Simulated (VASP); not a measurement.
# What goes wrong when PrBi is relaxed with a bad input, part 2 of 2

Aim: see how common mistakes in a VASP relaxation show up, on PrBi. The starting structure is a measured crystal structure from the Crystallography Open Database.

VASP 6.6.1.

Results so far: reference 33.01 Å³ an atom.

The database entry behind the starting cell differs from later determinations by our own check (0.1 to 0.3 % short, probably kX units), so it need not match the best structure at ambient conditions.

## (5) Relaxation with a cutoff far too low

Level of this step: PBEsol, spin-polarised from a ferromagnetic start; plane waves and PAW (Bi_d, Pr) (VASP).

A slip made on purpose: a cutoff far too low. Against step 2 the input has PREC = Normal and ENCUT = 190 (also changed: NELM).

File INCAR:

```
SYSTEM = PrBi
PREC = Normal
ENCUT = 190
EDIFF = 1E-06
NELM = 60
ISMEAR = 1
SIGMA = 0.15
LREAL = .FALSE.
ALGO = Normal
GGA = PS
NBANDS = 21
ISPIN = 2
MAGMOM = 0 2
LMAXMIX = 6
AMIX = 0.2
BMIX = 1E-04
AMIX_MAG = 0.8
BMIX_MAG = 1E-04
LORBIT = 11
LWAVE = .FALSE.
LCHARG = .FALSE.
KPAR = 2
IBRION = 2
NSW = 50
ISIF = 3
EDIFFG = -0.01
```

File POSCAR:

```
PrBi
1.0
    0.0000000000      3.2240000000      3.2240000000
    3.2240000000      0.0000000000      3.2240000000
    3.2240000000      3.2240000000      0.0000000000
Bi Pr
1 1
Direct
    0.5000000000      0.5000000000      0.5000000000
    0.0000000000      0.0000000000      0.0000000000
```

File KPOINTS:

```
Automatic mesh
0
Gamma
12 12 12
0 0 0
```

The projector-augmented-wave data sets are Bi_d and Pr (PBE family, release 64).

The run is started by

```sh
> mpirun -np 2 vasp_std
```

The log of the run:

```text
[... set-up lines as in an earlier step ...]
 entering main loop
       N       E                     dE             d eps       ncg     rms          rms(c)
DAV:   1     0.175411259082E+03    0.17541E+03   -0.81212E+03  6511   0.648E+02
DAV:   2     0.142700831712E+01   -0.17398E+03   -0.17020E+03  6484   0.254E+02
DAV:   3    -0.122621546848E+02   -0.13689E+02   -0.13516E+02  7769   0.741E+01
DAV:   4    -0.127937063423E+02   -0.53155E+00   -0.52527E+00 11036   0.136E+01
[...]
DAV:  21    -0.479580675935E+01    0.54419E-05   -0.70253E-07  5310   0.426E-03    0.325E-02
DAV:  22    -0.479581715640E+01   -0.10397E-04   -0.35026E-06  6944   0.779E-03    0.701E-03
DAV:  23    -0.479581749407E+01   -0.33767E-06   -0.17969E-07  4330   0.229E-03
 -----------------------------------------------------------------------------
|                                                                             |
|               ----> ADVICE to this user running VASP <----                  |
|                                                                             |
[...]
|     E        R   R    R   R    O     O  R   R                               |
|     E        R    R   R    R   O     O  R    R      ###     ###     ###     |
|     EEEEEEE  R     R  R     R  OOOOOOO  R     R     ###     ###     ###     |
|                                                                             |
|     Orbital orthonormalization failed in the inversion of matrix            |
|     LAPACK: Routine ZPOTRF failed! kpoint: 1 spin: 1                        |
|                                                                             |
|     Possible solutions for this issue are:                                  |
|     - Please check whether the atoms are too close to each other.           |
|     - Decreasing POTIM might help during relaxations or MDs.                |
|     - Deleting CHGCAR or WAVECAR if incompatible with the structure.        |
|     - Try calculating without symmetrizing (ISYM = 0 or ISYM = -1).         |
|     - As last resort: using a different PAW for some of the atoms.          |
|                                                                             |
|       ---->  I REFUSE TO CONTINUE WITH THIS SICK JOB ... BYE!!! <----       |
|                                                                             |
 -----------------------------------------------------------------------------

1
1
```

It took 20 s on 2 MPI ranks of AMD EPYC 9R14 (Zen 4), shared host.

VASP stopped with this message: “Orbital orthonormalization failed in the inversion of matrix LAPACK: Routine ZPOTRF failed! kpoint: 1 spin: 1”.

## (6) Relaxation with a smearing far too wide

A slip made on purpose: a smearing far too wide. Against step 2 the input has ISMEAR = 0 and SIGMA = 2 (also changed: NELM).

Edit INCAR of step 5 so:

```diff
@@ -1,8 +1,8 @@
 SYSTEM = PrBi
-PREC = Normal
-ENCUT = 190
+PREC = Accurate
+ENCUT = 450
 EDIFF = 1E-06
 NELM = 60
-ISMEAR = 1
-SIGMA = 0.15
+ISMEAR = 0
+SIGMA = 2
 LREAL = .FALSE.
```

POSCAR is that of step 5.

KPOINTS is that of step 5.

The run is started by

```sh
> mpirun -np 2 vasp_std
```

The log of the run:

```text
[... set-up lines as in an earlier step ...]
 entering main loop
       N       E                     dE             d eps       ncg     rms          rms(c)
DAV:   1     0.277093508848E+03    0.27709E+03   -0.11665E+04  6552   0.223E+03
DAV:   2     0.187180036753E+02   -0.25838E+03   -0.25178E+03  7899   0.427E+02
DAV:   3    -0.148066740972E+02   -0.33525E+02   -0.32136E+02  9266   0.181E+02
DAV:   4    -0.166151235116E+02   -0.18084E+01   -0.17615E+01 10907   0.378E+01
[...]
DAV:  33    -0.164783328757E+02   -0.10681E-05   -0.10674E-05  3454   0.235E-03    0.171E-03
DAV:  34    -0.164783339315E+02   -0.10559E-05   -0.10561E-05  3534   0.250E-03    0.173E-03
DAV:  35    -0.164783347080E+02   -0.77642E-06   -0.77636E-06  3444   0.209E-03
 -----------------------------------------------------------------------------
|                                                                             |
|           W    W    AA    RRRRR   N    N  II  N    N   GGGG   !!!           |
|           W    W   A  A   R    R  NN   N  II  NN   N  G    G  !!!           |
[...]
|           W WW W  AAAAAA  RRRRR   N  N N  II  N  N N  G  GGG   !            |
|           WW  WW  A    A  R   R   N   NN  II  N   NN  G    G                |
|           W    W  A    A  R    R  N    N  II  N    N   GGGG   !!!           |
|                                                                             |
|     Your highest band is occupied at some k-points! Unless you are          |
|     performing a calculation for an insulator or semiconductor, without     |
|     unoccupied bands, you have included TOO FEW BANDS!! Please increase     |
|     the parameter NBANDS in file INCAR to ensure that the highest band      |
|     is unoccupied at all k-points. It is always recommended to include      |
|     a few unoccupied bands to accelerate the convergence of                 |
|     molecular-dynamics runs (even for insulators or semiconductors),        |
|     since the presence of unoccupied bands improves wavefunction            |
|     prediction and helps to suppress 'band-crossings'.                      |
|                                                                             |
 -----------------------------------------------------------------------------

   3 F= -.16498434E+02 E0= -.12944486E+02  d E =-.200991E-01  mag=    -0.0001
[...]
reached required accuracy - stopping structural energy minimisation
```

Wall time 5.1 min (2 MPI ranks); peak memory 0.6 GiB.

OUTCAR, selected parts (step 6):

```text
  Total        0.0004094      0.0004094      0.0004094      0.0000000      0.0000000     -0.0000000
  in kB        0.0093383      0.0093383      0.0093383      0.0000000      0.0000000     -0.0000000
  external PRESSURE =       0.0093383 kB  Pullay stress =       0.0000000 kB

 POSITION                                       TOTAL-FORCE (eV/Angst)
 -----------------------------------------------------------------------------------
      3.27478      3.27478      3.27478        -0.000000     -0.000000     -0.000000
      0.00000      0.00000      0.00000         0.000000      0.000000      0.000000
 -----------------------------------------------------------------------------------
    total drift:                                0.000000     -0.000000      0.000000

  FREE ENERGIE OF THE ION-ELECTRON SYSTEM (eV)
  ---------------------------------------------------
  free  energy   TOTEN  =       -16.4984338351 eV

  energy  without entropy=       -9.3905390011  energy(sigma->0) =      -12.94448642

 magnetization (x)
# of ion       s       p       d       f       tot
--------------------------------------------------
    1       -0.000  -0.000  -0.000   0.000  -0.000
    2        0.000   0.000   0.000  -0.000  -0.000
--------------------------------------------------
tot         -0.000  -0.000   0.000  -0.000  -0.000

[... 2 parts as in an earlier step ...]

[... 2 further parts left out ...]
[key lines of the parts left out:]
E-fermi :   5.9128
```

With a smearing far too wide the cell ends at 35.119 Å³ an atom, +6.38 % from the reference, with the moments of the reference lost.

## (7) Relaxation with spin polarisation switched off

A slip made on purpose: spin polarisation switched off. Against step 2 the input has no ISPIN and no MAGMOM (also changed: NELM, NBANDS, LMAXMIX, AMIX, BMIX, AMIX_MAG and BMIX_MAG).

File INCAR:

```
SYSTEM = PrBi
PREC = Accurate
ENCUT = 450
EDIFF = 1E-06
NELM = 100
ISMEAR = 1
SIGMA = 0.15
LREAL = .FALSE.
ALGO = Normal
GGA = PS
NBANDS = 20
LORBIT = 11
LWAVE = .FALSE.
LCHARG = .FALSE.
KPAR = 2
IBRION = 2
NSW = 50
ISIF = 3
EDIFFG = -0.01
```

POSCAR is that of step 6.

KPOINTS is that of step 6.

The run is started by

```sh
> mpirun -np 2 vasp_std
```

The log of the run:

```text
[... set-up lines as in an earlier step ...]
 entering main loop
       N       E                     dE             d eps       ncg     rms          rms(c)
DAV:   1     0.282057016002E+03    0.28206E+03   -0.11786E+04  3108   0.233E+03
DAV:   2     0.212965978254E+02   -0.26076E+03   -0.25586E+03  3912   0.448E+02
DAV:   3    -0.118793245497E+02   -0.33176E+02   -0.32235E+02  4396   0.187E+02
DAV:   4    -0.138142982715E+02   -0.19350E+01   -0.18756E+01  5300   0.420E+01
[...]
DAV:  98    -0.118396550513E+02   -0.16940E+00   -0.48267E+00  4180   0.733E+00    0.237E+00
DAV:  99    -0.116702355713E+02    0.16942E+00   -0.94359E-02  4392   0.581E+00    0.408E+00
DAV: 100    -0.118398101973E+02   -0.16957E+00   -0.48282E+00  4160   0.733E+00
 [... a notice as in an earlier step ...]

   1 F= -.11839810E+02 E0= -.11827239E+02  d E =-.118398E+02
[...]
2 F= -.11550081E+02 E0= -.11561023E+02  d E =0.289730E+00
[...]
3 F= -.11607336E+02 E0= -.11617822E+02  d E =0.232474E+00
[...]
4 F= -.11429178E+02 E0= -.11437521E+02  d E =0.410632E+00
[...]
hard stop encountered!  aborting job ...
[...]
soft stop encountered!  aborting job ...
   5 F= -.11381719E+02 E0= -.11366109E+02  d E =-.468308E-01
 deleting file STOPCAR
```

The job ended after 15 min (2 MPI ranks; peak memory 0.47 GiB).

The run was stopped at its time limit, after 5 ionic steps.

## (8) The runs compared

```
                                          run            ended  volume (Å³/atom)  change (%)  pressure left (GPa)  core minutes
                                    reference        converged            33.014           -                -0.01          8.23
a functional's name that the tag doesn't take  stopped by VASP                 -           -                    -        0.0933
                     too few electronic steps  stopped by VASP                 -           -                    -         0.647
                         a cutoff far too low  stopped by VASP                 -           -                    -         0.653
                      a smearing far too wide        converged            35.119        6.38                  0.0          10.2
               spin polarisation switched off  cut off by time                 -           -                    -          29.4
```

Core minutes are wall time times ranks, summed over the relaxations behind a row (those for a bulk modulus apart), on shared hosts.

## (9) Outcome

| Item | Value |
| --- | --- |
| volume of the reference | 33.01 Å³/atom |
| volume against the reference, a smearing far too wide | +6.38 % |
| run with a functional's name that the tag doesn't take | stopped by VASP |
| run with too few electronic steps | stopped by VASP |
| run with a cutoff far too low | stopped by VASP |
| run with spin polarisation switched off | cut off by time |

**Reading.** VASP stopped by itself in the runs with a functional's name that the tag doesn't take, too few electronic steps and a cutoff far too low. The run with spin polarisation switched off was cut off by time, so it gives no result to compare. Finished, but with signs in the output that stand out against the reference: a smearing far too wide, with the volume changed by +6.4 %, with the moments of the reference lost (signs: a warning that the highest band is occupied, a largest site moment of 0.00 μB against 1.94 μB, 2.1 GPa at the first ionic step (reference: -0.7 GPa) and a large entropy term in the energy). Further runs on this material are not shown.

[Lines on the potential files, build, host, timing and source positions are cut from VASP's logs without a mark.]

[Logs are printed without paths, hosts, clocks, repeated set-up lines and the standing remarks that a program may print on its own settings, such as how far it seeks lower states.]

[Hosts, paths, dates, database ids (printed as entryN), source tags and the programs' standing remarks are cut or masked in the printed files.]
